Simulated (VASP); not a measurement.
Input of a VASP 6.6.1 run:

INCAR

```
SYSTEM = GeAs5
ALGO = Normal ; EDIFF = 1E-6
EDIFFG = -0.04 ; ENCUT = 600
GGA = PE ; IBRION = 2
ISIF = 3 ; ISMEAR = 0
LASPH = .TRUE. ; LCHARG = .FALSE.
LREAL = .FALSE. ; LWAVE = .FALSE.
NELM = 80 ; NSW = 90
PREC = Accurate ; SIGMA = 0.1
```

File KPOINTS:

```
k-points
0
G
  3 3 4
  0 0 0
```

The input POSCAR:

```
GeAs5
1.0
    6.1006963800      0.0000000000      0.0000000000
   -3.0503481900      5.2833580400      0.0000000000
    0.0000000000      0.0000000000      5.7347039300
Ge As
1 5
Direct
    0.0000000000      0.0000000000      0.0000000000
    0.6781055900      0.0000000000      0.5000000000
    0.3218944100      0.3218944100      0.5000000000
    0.0000000000      0.6781055900      0.5000000000
    0.6666666700      0.3333333300      0.0000000000
    0.3333333300      0.6666666700      0.0000000000
```

Potentials or basis: VASP PAW PBE potentials, release 64 (Ge_d, As).

Command:

```sh
$ cat potpaw_PBE.64/Ge_d/POTCAR potpaw_PBE.64/As/POTCAR > POTCAR
$ mpirun -np 1 vasp_std > vasp.out
```

Q: What does it give for the relaxed cell?

A: a = 5.134 Å, b = 5.134 Å, c = 5.337 Å, α = 90.00°, β = 90.00°, γ = 120.00°.

Q: What does it give for the space group after relaxing (to 0.05 Å)?

A: P-62m (No. 189).

Q: What does it give for the relaxed volume?

A: 20.31 Å³/atom.

Final structure:
```
Ge As
1.0
     5.13436    0.00000    0.00000
    -2.56718    4.44648    0.00000
     0.00000    0.00000    5.33729
Ge As
1 5
Direct
  0.00000 0.00000 0.00000
  0.71285 0.00000 0.50000
  0.28715 0.28715 0.50000
  0.00000 0.71285 0.50000
  0.66667 0.33333 0.00000
  0.33333 0.66667 0.00000
```

Caveat: the k points lie up to 0.47 Å⁻¹ apart in the final cell; the volume moved by over 15 % at a fixed basis, so the end points are rough.

Run time: the PBE cell relaxation behind this (6 atoms in its input) took 3.3 min (wall time) on one MPI rank of Intel Xeon 6975P-C (Granite Rapids). The host was shared, so the time is rough.

A second look at the settings:

The output of the VASP run above holds a warning:

```
Your highest band is occupied at some k-points! Unless you are
performing a calculation for an insulator or semiconductor, without
unoccupied bands, you have included TOO FEW BANDS!! Please increase
the parameter NBANDS in file INCAR to ensure that the highest band
is unoccupied at all k-points. It is always recommended to include
a few unoccupied bands to accelerate the convergence of
molecular-dynamics runs (even for insulators or semiconductors),
since the presence of unoccupied bands improves wavefunction
prediction and helps to suppress 'band-crossings'.
```

With 23 bands the highest one wasn't always empty. A run without an empty band can't tell whether further states should be occupied, and if they should, its results are off.

The run was repeated with this line in the INCAR, and nothing else changed:

```
NBANDS = 33
```

The warning no longer appears.

|  | first run | second run |
| --- | --- | --- |
| energy per atom, σ → 0 (eV) | -4.2666 | -4.2704 |
| relaxed volume per atom (Å³) | 20.31 | 20.31 |
| relaxed length of the first cell vector (Å) | 5.134 | 5.136 |
| relaxed length of the third cell vector (Å) | 5.337 | 5.333 |

With the change the energy per atom falls by 0.0038 eV. As far as this setting goes, the second run's values are the better ones. But the second run ends far from its input cell, whose plane waves it kept, so it should be relaxed again from there. The other settings and the input cell are as before, and weren't tested.

Both runs used VASP 6.6.1, the later one in a build with local bug fixes that don't change this comparison. The second took 6.6 min on one core of an Intel Xeon 6975P-C, on a shared host.
